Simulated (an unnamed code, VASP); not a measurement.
## Ir: VASP beside the unnamed code

Contents of INCAR:

```
PREC = Accurate ; ENCUT = 600
EDIFF = 1E-7 ; ISMEAR = 0
SIGMA = 0.1 ; LREAL = F
LASPH = T ; NELM = 60
ALGO = Fast ; ISIF = 3
LWAVE = F ; LCHARG = F
GGA = PE ; IBRION = 2
NSW = 65 ; EDIFFG = -0.01
```

File KPOINTS:

```
regular mesh
0
Gamma
  18 18 5
```

POSCAR

```
Ir
1.0
    2.7480528853      0.0000000000      0.0000000000
   -1.3740264427      2.3798836096      0.0000000000
    0.0000000000      0.0000000000      8.9067998385
Ir
4
Direct
    0.0000000000      0.0000000000      0.0000000000
    0.3333333333      0.6666666667      0.2500000000
    0.0000000000      0.0000000000      0.5000000000
    0.6666666667      0.3333333333      0.7500000000
```

Input for the unnamed code:

```yaml
crystal:
  lattice:
    - [2.7480528853, 0.0, 0.0]
    - [-1.3740264427, 2.3798836096, 0.0]
    - [0.0, 0.0, 8.9067998385]
  atoms:
    - { symbol: Ir, position: [0.0, 0.0, 0.0] }
    - { symbol: Ir, position: [0.3333333333, 0.6666666667, 0.25] }
    - { symbol: Ir, position: [0.0, 0.0, 0.5] }
    - { symbol: Ir, position: [0.6666666667, 0.3333333333, 0.75] }
basis:
  ecutwfc: 420
kpoints:
  mp_grid: { grid: [18, 18, 5] }
hamiltonian:
  xc: pbe
scf:
  occupations: { method: gaussian, width: 0.1 }
output:
  forces: true
  stress: true
  eigenvalues: true
  populations: true
relax:
  adjacent_minimum: "off"
  f_tol: 0.01
  max_steps: 45
  cell: { stress_tol: 0.05 }
```

Alike in both runs: task relaxation of cell and atoms; functional PBE; k mesh 18 × 18 × 5; occupations gaussian, width 0.1 eV; no spin polarisation.

```csv
,VASP,unnamed code
version,VASP 6.6.1,unnamed code
potentials or method,"VASP PAW PBE potentials, release 64 (Ir), cutoff 600 eV","scalar-relativistic, plane waves, PAW"
valence electrons in the cell,36,68
```

The unnamed code gave:

- gap on the k mesh at the Fermi level, each at its own relaxed structure (eV): none
- relaxed volume (Å³/atom): 14.52
- relaxed length of the cell vector where the two differ most in proportion (Å): 8.938

Question: What did VASP give for the same quantities?

Answer: gap on the k mesh at the Fermi level, each at its own relaxed structure (eV): none; relaxed volume (Å³/atom): 14.55; relaxed length of the cell vector where the two differ most in proportion (Å): 8.943.

A gap of «none» marks a metal or a gap that the smearing closes. VASP's potentials hold 36 valence electrons a cell and the unnamed code's 68, so a difference there can come from the potentials and not from the codes.

Spin-orbit coupling is off throughout. Noted on VASP's run: too few bands were computed for a metal, which may touch its energy and stress.

Cost of the runs:

|  | VASP | unnamed code |
| --- | --- | --- |
| wall time | not given | 39 s |
| run on | 1 core | 1 thread |
| processor | Intel Xeon 8259CL | Intel Xeon Platinum 8488C (Sapphire Rapids) |
| launch command | `mpirun -np 1 vasp_std > vasp.out` | `dft run input.yaml --threads 1 --pin off --max-ram 2560MiB --backend cpu --events-out ev --progress --plain --runs-dir out` |

Each time is that of a single run on a shared host, so it is rough. The unnamed code's time covers its whole relaxation, of 5 steps. The unnamed code was a development build.

Follow-up:

There is a warning in the output of the VASP run above:

```
Your highest band is occupied at some k-points! Unless you are
performing a calculation for an insulator or semiconductor, without
unoccupied bands, you have included TOO FEW BANDS!! Please increase
the parameter NBANDS in file INCAR to ensure that the highest band
is unoccupied at all k-points. It is always recommended to include
a few unoccupied bands to accelerate the convergence of
molecular-dynamics runs (even for insulators or semiconductors),
since the presence of unoccupied bands improves wavefunction
prediction and helps to suppress 'band-crossings'.
```

With 22 bands the highest one wasn't always empty. A run without an empty band can't tell whether further states should be occupied, and if they should, its results are off.

The run was repeated with this line in the INCAR, and nothing else changed:

```
NBANDS = 31
```

The warning no longer appears.

|  | first run | second run |
| --- | --- | --- |
| relaxed volume per atom (Å³) | 14.55 | 14.55 |
| relaxed length of the third cell vector (Å) | 8.943 | 8.943 |

Here the values hardly move, which could only be known by checking.

Both runs used VASP 6.6.1, the later one in a build with local bug fixes.
